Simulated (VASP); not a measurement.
# BiB5 (P6/mmm) in VASP: notebook

The runs below take BiB5 through relaxation of cell and atoms, single point, with PBE.

Program: VASP 6.6.1. These are calculated values, not measurements. Logs are shortened: lines on timing, memory, paths and dates and some standing lists are left out, and cuts for length are marked.

## Step 1: The cell of the first run

Symmetry: P6/mmm, No. 191, hexagonal system. Conventional cell: a = 4.795 Å, b = 4.795 Å, c = 2.978 Å, α = 90.00°, β = 90.00°, γ = 120.00°. Around B (site symmetry -6m2) lie 6 B at 2.03 Å. Around B (site symmetry mmm) lie 4 B at 2.03 Å. Bi (site symmetry 6/mmm) is surrounded by 18 B at 2.77 to 2.82 Å and 2 Bi at 2.98 Å.

The cell was built by a generator and needn't be a form met in nature.

## Step 2: Relaxation of cell and atoms, PBE (species swapped into the SrPd5 type (P6/mmm, No. 191))

INCAR

```
SYSTEM = BiB5
PREC     = Accurate       ! precision mode
ENCUT    = 600            ! plane-wave cutoff, eV
EDIFF    = 1E-6           ! SCF threshold, eV
ISMEAR   = 0              ! smearing method
SIGMA    = 0.1            ! smearing width, eV
LREAL    = .FALSE.        ! projectors in reciprocal space
LASPH    = .TRUE.         ! aspherical terms in the spheres
NELM     = 100            ! most SCF steps
ALGO     = Normal         ! electronic algorithm
ISIF     = 3              ! what is computed and relaxed
LWAVE    = .FALSE.        ! write WAVECAR
LCHARG   = .FALSE.        ! write CHGCAR
GGA      = PE             ! functional
IBRION   = 2              ! ionic algorithm
NSW      = 100            ! ionic steps
EDIFFG   = -0.01          ! ionic threshold
```

KPOINTS

```
regular mesh
0
G
  9 9 12
  0 0 0
```

POSCAR

```
BiB5
1.0
    4.7951835048      0.0000000000      0.0000000000
   -2.3975917524      4.1527507309      0.0000000000
    0.0000000000      0.0000000000      2.9780236788
B Bi
5 1
Direct
    0.6666666667      0.3333333333      0.0000000000
    0.5000000000      0.0000000000      0.5000000000
    0.5000000000      0.5000000000      0.5000000000
    0.0000000000      0.5000000000      0.5000000000
    0.3333333333      0.6666666667      0.0000000000
    0.0000000000      0.0000000000      0.0000000000
```

Potentials or basis: VASP PAW PBE potentials, release 64 (B, Bi_d).

On the command line:

```sh
$ cat potpaw_PBE.64/B/POTCAR potpaw_PBE.64/Bi_d/POTCAR > POTCAR
$ mpirun -np 1 vasp_std > vasp.out
```

OUTCAR:

```text
SYSTEM = BiB5
   PREC = Accurate
   ENCUT = 600
   EDIFF = 1E-6
   ISMEAR = 0
   LREAL = .FALSE.
   LASPH = .TRUE.
   NELM = 100
   ISIF = 3
   GGA = PE
   IBRION = 2
   NSW = 100
   EDIFFG = -0.01

 ion  position               nearest neighbor table
   1  0.667  0.333  0.000-   2 2.03   2 2.03   4 2.03   4 2.03   3 2.03   3 2.03   6 2.77   6 2.77
                             6 2.77
   2  0.500  0.000  0.500-   1 2.03   5 2.03   1 2.03   5 2.03   6 2.82   6 2.82   6 2.82   6 2.82

   3  0.500  0.500  0.500-   1 2.03   5 2.03   1 2.03   5 2.03   6 2.82   6 2.82   6 2.82   6 2.82

   4  0.000  0.500  0.500-   1 2.03   5 2.03   1 2.03   5 2.03   6 2.82   6 2.82   6 2.82   6 2.82

   5  0.333  0.667  0.000-   2 2.03   2 2.03   4 2.03   4 2.03   3 2.03   3 2.03   6 2.77   6 2.77
                             6 2.77
   6  0.000  0.000  0.000-   1 2.77   5 2.77   5 2.77   1 2.77   1 2.77   5 2.77   3 2.82   4 2.82
                             4 2.82   4 2.82   4 2.82   3 2.82   3 2.82   3 2.82   2 2.82   2 2.82

  LATTYP: Found a hexagonal cell.
 ALAT       =     4.7951835048
 C/A-ratio  =     0.6210447787

  Lattice vectors:

 A1 = (   4.7951835048,   0.0000000000,   0.0000000000)
 A2 = (  -2.3975917524,   4.1527507309,   0.0000000000)
 A3 = (   0.0000000000,   0.0000000000,   2.9780236788)

Analysis of symmetry for initial positions (statically):
=====================================================================
 Subroutine PRICEL returns:
 Original cell was already a primitive cell.

 Routine SETGRP: Setting up the symmetry group for a
 hexagonal supercell.

 Subroutine GETGRP returns: Found 24 space group operations
 (whereof 24 operations were pure point group operations)
 out of a pool of 24 trial point group operations.

The static configuration has the point symmetry D_6h.

Analysis of symmetry for dynamics (positions and initial velocities):
=====================================================================
 Subroutine PRICEL returns:
 Original cell was already a primitive cell.

 Routine SETGRP: Setting up the symmetry group for a
 hexagonal supercell.

 Subroutine GETGRP returns: Found 24 space group operations
 (whereof 24 operations were pure point group operations)
 out of a pool of 24 trial point group operations.

The dynamic configuration has the point symmetry D_6h.

 Subroutine INISYM returns: Found 24 space group operations
 (whereof 24 operations are pure point group operations),
 and found     1 'primitive' translations

----------------------------------------------------------------------------------------

                                     Primitive cell

  volume of cell :      59.3020

  direct lattice vectors                    reciprocal lattice vectors
     4.795183505  0.000000000  0.000000000     0.208542593  0.120402122  0.000000000
    -2.397591752  4.152750731  0.000000000     0.000000000  0.240804244  0.000000000
     0.000000000  0.000000000  2.978023679     0.000000000  0.000000000  0.335793166

  length of vectors
     4.795183505  4.795183505  2.978023679     0.240804244  0.240804244  0.335793166

  position of ions in fractional coordinates (direct lattice)
     0.666666667  0.333333333  0.000000000
     0.500000000  0.000000000  0.500000000
     0.500000000  0.500000000  0.500000000
     0.000000000  0.500000000  0.500000000
     0.333333333  0.666666667  0.000000000
     0.000000000  0.000000000  0.000000000

  ion indices of the primitive-cell ions
   primitive index   ion index
                 1           1
                 2           2
                 3           3
                 4           4
                 5           5
                 6           6

----------------------------------------------------------------------------------------

 KPOINTS: regular mesh

Automatic generation of k-mesh.
 Grid dimensions read from file:
 generate k-points for:    9    9   12

 Generating k-lattice:

  Cartesian coordinates                     Fractional coordinates (reciprocal lattice)
[... 46 lines left out ...]
   EMIN   =  10.00;   EMAX   =-10.00  energy-range for DOS
   EFERMI =   0.00;   METHOD = LEGACY
   ISMEAR =     0;   SIGMA  =   0.10  broadening in eV -4-tet -1-fermi 0-gaus
   EFERMI_NEDOS =   21; number of points for ismear=-14 and -15
   IALGO  =     38    algorithm
   IMIX   =      4    mixing-type and parameters
     AMIX     =   0.40;   BMIX     =  1.00
     AMIX_MAG =   1.60;   BMIX_MAG =  1.00
  volume/ion in A,a.u.               =       9.88        66.70
  Fermi-wavevector in a.u.,A,eV,Ry     =   1.304444  2.465042 23.151328  1.701575
  Thomas-Fermi vector in A             =   2.435380
   LORBIT       =      0    0 simple, 1 ext, 2 COOP (PROOUT), +10 PAW based schemes
   GGA     = PE    functional components
   LHFCALC =     F    Hartree Fock is set to
   AEXX    =    0.0000 exact exchange contribution
   IVDW    =     0    specifies the selected vdW correction
   LEPSILON=     F    determine dielectric tensor
   LRPA    =     F    only Hartree local field effects (RPA)
 conjugate gradient relaxation of ions
 non-spin polarized calculation
 Gauss-broadening in eV      SIGMA  =   0.10
  energy-cutoff  :      600.00
  volume of cell :       59.30
 maximum number of plane-waves:      2004
 NGX is ok and might be reduce to    40
   NGX = 19   NGY = 19   NGZ = 11

--------------------------------------- Ionic step        1  -------------------------------------------

 number of electron      30.0000001 magnetization

 Free energy of the ion-electron system (eV)
  ---------------------------------------------------
  ext. energy  EPLUGINS =         0.00000000
  ---------------------------------------------------
  free energy    TOTEN  =       -28.31981227 eV

  energy without entropy =      -28.31394400  energy(sigma->0) =      -28.31687813

------------------------ aborting loop because EDIFF is reached ----------------------------------------

  FORCE on cell =-STRESS in cart. coord.  units (eV):
  Direction    XX          YY          ZZ          XY          YZ          ZX
  --------------------------------------------------------------------------------------
  -------------------------------------------------------------------------------------
  Total        0.3528589      0.3528589     -1.2515790      0.0000000      0.0000000      0.0000000
  in kB        9.5332820      9.5332820    -33.8142396      0.0000000      0.0000000      0.0000000
  external PRESSURE =      -4.9158919 kB  Pullay stress =       0.0000000 kB
[... 145 lines left out ...]
  energy  without entropy=      -28.3191850120  energy(sigma->0) =      -28.32181866

--------------------------------------- Ionic step        5  -------------------------------------------

 number of electron      29.9999998 magnetization

 Free energy of the ion-electron system (eV)
  ---------------------------------------------------
  ext. energy  EPLUGINS =         0.00000000
  ---------------------------------------------------
  free energy    TOTEN  =       -28.32449294 eV

  energy without entropy =      -28.31920530  energy(sigma->0) =      -28.32184912

 E-fermi :   9.3802     XC(G=0): -12.0617

 val. band max:        9.3756992130   @ k =   0.3333   0.3333   0.0833
 cond. band min:       9.4517893640   @ k =   0.2222   0.1111   0.4167
 fundamental gap:      0.0760901509
 Fermi energy:         9.3801735552

 k-point     1 :       0.0000    0.0000    0.0000
  band No.  band energies     occupation
      1     -14.6915      2.00000
      2     -14.3059      2.00000
      3     -14.3059      2.00000
      4     -14.1552      2.00000
      5     -14.1552      2.00000
      6      -6.8524      2.00000
[... 11 lines left out ...]
     18      12.6933      0.00000
     19      12.6933      0.00000
[... 489 lines left out ...]
      3     -14.2967      2.00000
      4     -14.1757      2.00000
      5     -14.1757      2.00000
      6      -4.9242      2.00000
[... 11 lines left out ...]
     18      11.9771      0.00000
     19      13.6145      0.00000

 [... further k-points ...]
[... 5 lines left out ...]
  --------------------------------------------------------------------------------------
  -------------------------------------------------------------------------------------
  Total       -0.0135483     -0.0135483     -0.0302236      0.0000000     -0.0000000      0.0000000
  in kB       -0.3665027     -0.3665027     -0.8175933      0.0000000     -0.0000000      0.0000000
  external PRESSURE =      -0.5168662 kB  Pullay stress =       0.0000000 kB
[... 21 lines left out ...]
  FREE ENERGIE OF THE ION-ELECTRON SYSTEM (eV)
  ---------------------------------------------------
  free  energy   TOTEN  =       -28.3244929372 eV

  energy  without entropy=      -28.3192052963  energy(sigma->0) =      -28.32184912

 reached required accuracy - stopping structural energy minimisation
```

Run time: 3.7 min. Hardware: 1 thread of Intel Xeon Platinum 8488C (Sapphire Rapids), shared host; peak memory 0.26 GiB.

What came out:

* Free energy: -28.3245 eV
* Relaxed volume: 9.87 Å³/atom
* Relaxed cell: a = 4.807 Å, b = 4.807 Å, c = 2.960 Å, α = 90.00°, β = 90.00°, γ = 120.00°
* Space group after relaxing (to 0.05 Å): P6/mmm (No. 191)
* Energy gained by relaxing: 0.8 meV/atom
* Ionic steps: 5
* Pressure after relaxing: -0.1 GPa

The path:
```
step  energy change (eV)  largest force (eV/Å)  pressure (GPa)  volume (Å³)
   1              0.0000                0.0000           -0.49        59.30
   2             -0.0031                0.0000            0.60        59.04
   3             -0.0046                0.0000            0.20        59.14
   4             -0.0046                0.0000            0.18        59.14
   5             -0.0047                0.0000           -0.05        59.23
```

Final structure:
```yaml
crystal:
  lattice:
    - [4.80652, 0.00000, 0.00000]
    - [-2.40326, 4.16257, 0.00000]
    - [0.00000, 0.00000, 2.96024]
  atoms:
    - { symbol: B, position: [0.66667, 0.33333, 0.00000] }
    - { symbol: B, position: [0.50000, 0.00000, 0.50000] }
    - { symbol: B, position: [0.50000, 0.50000, 0.50000] }
    - { symbol: B, position: [0.00000, 0.50000, 0.50000] }
    - { symbol: B, position: [0.33333, 0.66667, 0.00000] }
    - { symbol: Bi, position: [0.00000, 0.00000, 0.00000] }
```

Levels at points of the mesh, in eV from the Fermi level:
| k point | band 11 | band 12 | band 13 | band 14 | band 15 | band 16 | band 17 | band 18 | band 19 |
| --- | --- | --- | --- | --- | --- | --- | --- | --- | --- |
| (0.00, 0.00, 0.00) | -7.09 | -7.09 | -3.27 | 2.65 | 3.03 | 3.30 | 3.30 | 3.31 | 3.31 |
| (0.00, 0.00, 0.50) | -4.96 | -3.68 | -3.48 | -3.14 | -3.14 | -2.54 | -2.54 | -2.53 | -2.53 |

Caveat: the bands computed are all filled at some k points, so no gap is given; spin-orbit coupling is left out, which moves the levels of the heavy elements.

## Step 3: Single point, PBE (species swapped into the SrPd5 type (P6/mmm, No. 191))

INCAR

```
SYSTEM = BiB5
PREC = Accurate ; ENCUT = 520
EDIFF = 1E-7 ; ISMEAR = 0
SIGMA = 0.1 ; LREAL = .FALSE.
LASPH = .TRUE. ; NELM = 100
ALGO = Normal ; ISIF = 2
LWAVE = .FALSE. ; LCHARG = .TRUE.
GGA = PE ; LELF = .TRUE.
LVHAR = .TRUE. ; NBANDS = 24
```

KPOINTS

```
regular mesh
0
G
  6 6 4
  0 0 0
```

Edit POSCAR of step 2 so:

```diff
@@ -2,5 +2,5 @@
 1.0
-    4.7951835048      0.0000000000      0.0000000000
-   -2.3975917524      4.1527507309      0.0000000000
-    0.0000000000      0.0000000000      2.9780236788
+    4.7736160279      0.0000000029      0.0000000000
+   -2.3868080165      4.1340727467      0.0000000000
+    0.0000000000      0.0000000000      2.9901872518
 B Bi
```

Potentials or basis: VASP PAW PBE potentials, release 64 (B, Bi_d).

On the command line:

```sh
$ cat potpaw_PBE.64/B/POTCAR potpaw_PBE.64/Bi_d/POTCAR > POTCAR
$ mpirun -np 1 vasp_std > vasp.out
```

It took 28 s on 1 thread of Intel Xeon Platinum 8488C (Sapphire Rapids), shared host; peak memory 0.18 GiB.

It converged, with:

```
Free energy            : -28.2450 eV
Pressure               : -0.1 GPa
Band gap on the k mesh : none (metal or under the smearing width)
```

Levels at points of the mesh, in eV from the Fermi level:
```
           k point  band 13  band 14  band 15  band 16  band 17  band 18
(0.00, 0.00, 0.00)    -3.41     2.61     2.75     3.29     3.29     3.66
(0.50, 0.00, 0.00)    -1.61    -1.04    -0.98     1.97     2.25     3.26
(0.00, 0.00, 0.50)    -3.25    -3.02    -3.02    -2.49    -2.49    -2.47
(0.50, 0.00, 0.50)    -4.28     0.39     1.03     1.09     1.49     1.57
```

Caveat: the k mesh is coarse (spacing up to 0.53 Å⁻¹), so the values aren't converged; spin-orbit coupling is left out, which moves the levels of the heavy elements.

## Step 4: Relaxation of cell and atoms, PBE (species swapped into the SrPd5 type (P6/mmm, No. 191))

INCAR

```
SYSTEM = BiB5
  PREC = Accurate
  ENCUT = 600
  EDIFF = 1E-6
  ISMEAR = 0
  SIGMA = 0.1
  LREAL = .FALSE.
  LASPH = .TRUE.
  NELM = 80
  ALGO = Fast
  ISIF = 3
  LWAVE = .FALSE.
  LCHARG = .FALSE.
  GGA = PE
  IBRION = 2
  NSW = 90
  EDIFFG = -0.04
```

KPOINTS

```
Automatic mesh
0
G
  6 6 4
  0 0 0
```

POSCAR

```
BiB5
1.0
    4.7392490500      0.0000000000      0.0000000000
   -2.3696245300      4.1043100700      0.0000000000
    0.0000000000      0.0000000000      3.8275725600
B Bi
5 1
Direct
    0.6666666700      0.3333333300      0.0000000000
    0.5000000000      0.0000000000      0.5000000000
    0.5000000000      0.5000000000      0.5000000000
    0.0000000000      0.5000000000      0.5000000000
    0.3333333300      0.6666666700      0.0000000000
    0.0000000000      0.0000000000      0.0000000000
```

On the command line:

```sh
$ cat potpaw_PBE.64/B/POTCAR potpaw_PBE.64/Bi_d/POTCAR > POTCAR
$ mpirun -np 1 vasp_std > vasp.out
```

Run time: 4.2 min. Hardware: 1 thread of Intel Xeon Platinum 8488C (Sapphire Rapids), shared host; peak memory 0.24 GiB.

The run converged. Its results:

```
Free energy                            : -28.2508 eV
Relaxed volume                         : 9.82 Å³/atom
Relaxed cell                           : a = 4.771 Å, b = 4.771 Å, c = 2.989 Å, α = 90.00°, β = 90.00°, γ = 120.00°
Space group after relaxing (to 0.05 Å) : P6/mmm (No. 191)
Energy gained by relaxing              : 499.6 meV/atom
Ionic steps                            : 10
Pressure after relaxing                : 0.1 GPa
```

Stress tensor (GPa, compression positive):
```
0.21 0.00 0.00
0.00 0.21 0.00
0.00 0.00 0.01
```

Step by step:
| step | energy change (eV) | largest force (eV/Å) | pressure (GPa) | volume (Å³) |
| --- | --- | --- | --- | --- |
| 1 | 0.0000 | 0.0000 | -18.64 | 74.45 |
| 2 | -1.7568 | 0.0000 | -0.92 | 59.80 |
| 3 | -1.9387 | 0.0000 | 9.91 | 55.78 |
| 4 | -2.4974 | 0.0000 | 23.98 | 52.87 |
| 5 | -2.7167 | 0.0000 | 18.06 | 53.74 |
| 6 | -2.9661 | 0.0000 | -2.53 | 60.18 |
| 7 | -2.9858 | 0.0000 | 1.14 | 58.68 |
| 8 | -2.9857 | 0.0000 | 1.42 | 58.58 |
| 9 | -2.9967 | 0.0000 | -0.09 | 59.01 |
| 10 | -2.9976 | 0.0000 | 0.15 | 58.92 |

Final structure:
```cif
data_structure
_symmetry_space_group_name_H-M 'P 1'
_symmetry_Int_Tables_number 1
_cell_length_a 4.7706
_cell_length_b 4.7706
_cell_length_c 2.9895
_cell_angle_alpha 90.000
_cell_angle_beta 90.000
_cell_angle_gamma 120.000
_cell_volume 58.92
loop_
_atom_site_label
_atom_site_type_symbol
_atom_site_fract_x
_atom_site_fract_y
_atom_site_fract_z
_atom_site_occupancy
B1 B 0.66667 0.33333 0.00000 1
B2 B 0.50000 0.00000 0.50000 1
B3 B 0.50000 0.50000 0.50000 1
B4 B 0.00000 0.50000 0.50000 1
B5 B 0.33333 0.66667 0.00000 1
Bi1 Bi 0.00000 0.00000 0.00000 1
```

Levels at points of the mesh, in eV from the Fermi level:
```
           k point  band 11  band 12  band 13  band 14  band 15  band 16  band 17  band 18  band 19
(0.00, 0.00, 0.00)    -6.96    -6.96    -3.42     2.61     2.75     3.29     3.29     3.67     3.67
(0.50, 0.00, 0.00)    -2.37    -2.07    -1.61    -1.04    -0.99     1.98     2.26     3.25     3.66
(0.00, 0.00, 0.50)    -4.84    -3.58    -3.25    -3.02    -3.02    -2.49    -2.49    -2.47    -2.47
(0.50, 0.00, 0.50)    -6.26    -6.26    -4.28     0.40     1.03     1.09     1.50     1.57     2.61
```

Caveat: the k mesh is coarse (spacing up to 0.41 Å⁻¹), so the values aren't converged; the volume moved by over 15 % at a fixed basis, so the end points are rough; the bands computed are all filled at some k points, so no gap is given; spin-orbit coupling is left out, which moves the levels of the heavy elements.

## Step 5: Single point, PBE (species swapped into the SrPd5 type (P6/mmm, No. 191))

INCAR

```
  ALGO = Fast
  EDIFF = 1E-6
  ENCUT = 520
  GGA = PE
  ISIF = 2
  ISMEAR = 0
  LASPH = T
  LCHARG = T
  LELF = T
  LREAL = F
  LVHAR = T
  LWAVE = F
  NBANDS = 24
  NELM = 80
  PREC = Accurate
  SIGMA = 0.1
```

KPOINTS

```
k-points
0
Gamma
  6 6 6
```

POSCAR

```
BiB5
1.0
    4.7951835048      0.0000000000      0.0000000000
   -2.3975917524      4.1527507309      0.0000000000
    0.0000000000      0.0000000000      2.9780236788
B Bi
5 1
Direct
    0.6666666667      0.3333333333      0.0000000000
    0.5000000000      0.0000000000      0.5000000000
    0.5000000000      0.5000000000      0.5000000000
    0.0000000000      0.5000000000      0.5000000000
    0.3333333333      0.6666666667      0.0000000000
    0.0000000000      0.0000000000      0.0000000000
```

On the command line:

```sh
$ cat potpaw_PBE.64/B/POTCAR potpaw_PBE.64/Bi_d/POTCAR > POTCAR
$ mpirun -np 1 vasp_std > vasp.out
```

It took 29 s on 1 thread of Intel Xeon Platinum 8488C (Sapphire Rapids), shared host; peak memory 0.18 GiB.

The run converged. Its results:

```yaml
Free_energy: -28.3280 eV
Pressure: 0.1 GPa
Band_gap_on_the_k_mesh: none (metal or under the smearing width)
```

Stress tensor (GPa, compression positive):
```
0.05 0.00 0.00
0.00 0.05 0.00
0.00 0.00 0.16
```

Levels at points of the mesh, in eV from the Fermi level:
```
           k point  band 11  band 12  band 13  band 14  band 15  band 16  band 17  band 18  band 19  band 20
(0.00, 0.00, 0.00)    -7.02    -7.02    -3.35     2.61     2.86     3.26     3.26     3.47     3.47     5.08
(0.50, 0.00, 0.00)    -2.49    -2.03    -1.74    -1.19    -0.95     1.87     2.08     3.23     3.75     4.82
(0.00, 0.00, 0.50)    -4.91    -3.65    -3.32    -3.11    -3.11    -2.51    -2.51    -2.51    -2.51     6.15
(0.50, 0.00, 0.50)    -6.33    -6.29    -4.33     0.28     0.90     1.01     1.38     1.47     2.48     2.51
```

Caveat: spin-orbit coupling is left out, which moves the levels of the heavy elements.

## Step 6: Overview

| task | cell | k mesh | cutoff (eV) | mesh quality | gap on the mesh (eV) | pressure (GPa) | relaxed volume (Å³/atom) |
| --- | --- | --- | --- | --- | --- | --- | --- |
| relaxation of cell and atoms | relaxed from: species swapped into the SrPd5 type (P6/mmm, No. 191) | 9 × 9 × 12 | 600 | not flagged | - | -0.1 | 9.87 |
| single point | species swapped into the SrPd5 type (P6/mmm, No. 191) | 6 × 6 × 4 | 520 | coarse | none | -0.1 | - |
| relaxation of cell and atoms | relaxed from: species swapped into the SrPd5 type (P6/mmm, No. 191) | 6 × 6 × 4 | 600 | coarse | - | 0.1 | 9.82 |
| single point | species swapped into the SrPd5 type (P6/mmm, No. 191) | 6 × 6 × 6 | 520 | not flagged | none | 0.1 | - |

Alike in all rows: level PBE; potentials or basis VASP PAW PBE potentials, release 64 (B, Bi_d); no spin polarisation; smearing gaussian 0.1 eV.

Caveats: some runs use coarse meshes; spin-orbit coupling is left out, which moves the levels of the heavy elements; the bands computed are all filled at some k points, so no gap is given (some runs); the volume moved by over 15 % at a fixed basis, so the end points are rough (some runs).

Absolute energies hang on the potentials; compare differences alone.

Refining the calculation:

The output of some of the VASP runs behind these results holds a warning:

```
Your highest band is occupied at some k-points! Unless you are
performing a calculation for an insulator or semiconductor, without
unoccupied bands, you have included TOO FEW BANDS!! Please increase
the parameter NBANDS in file INCAR to ensure that the highest band
is unoccupied at all k-points. It is always recommended to include
a few unoccupied bands to accelerate the convergence of
molecular-dynamics runs (even for insulators or semiconductors),
since the presence of unoccupied bands improves wavefunction
prediction and helps to suppress 'band-crossings'.
```

With so few bands the highest one wasn't always empty. A run without an empty band can't tell whether further states should be occupied, and if they should, its results are off.

Each run in the table below was done again with the change shown and all else as before. The warning no longer appears. No other runs are compared here.

| run | change | quantity | first run | second run |
| --- | --- | --- | --- | --- |
| BiB5, PBE, 6×6×4 mesh | NBANDS default → 27 | relaxed volume per atom (Å³) | 9.82 | 9.84 |
| BiB5, PBE, 9×9×12 mesh | NBANDS default → 27 | relaxed volume per atom (Å³) | 9.87 | 9.87 |

The values in the table hardly move, which could only be known by checking.

All runs used VASP 6.6.1, the later ones in a build with local bug fixes. The second runs took 206 s to 294 s each on one core of an Intel Xeon, on a shared host.
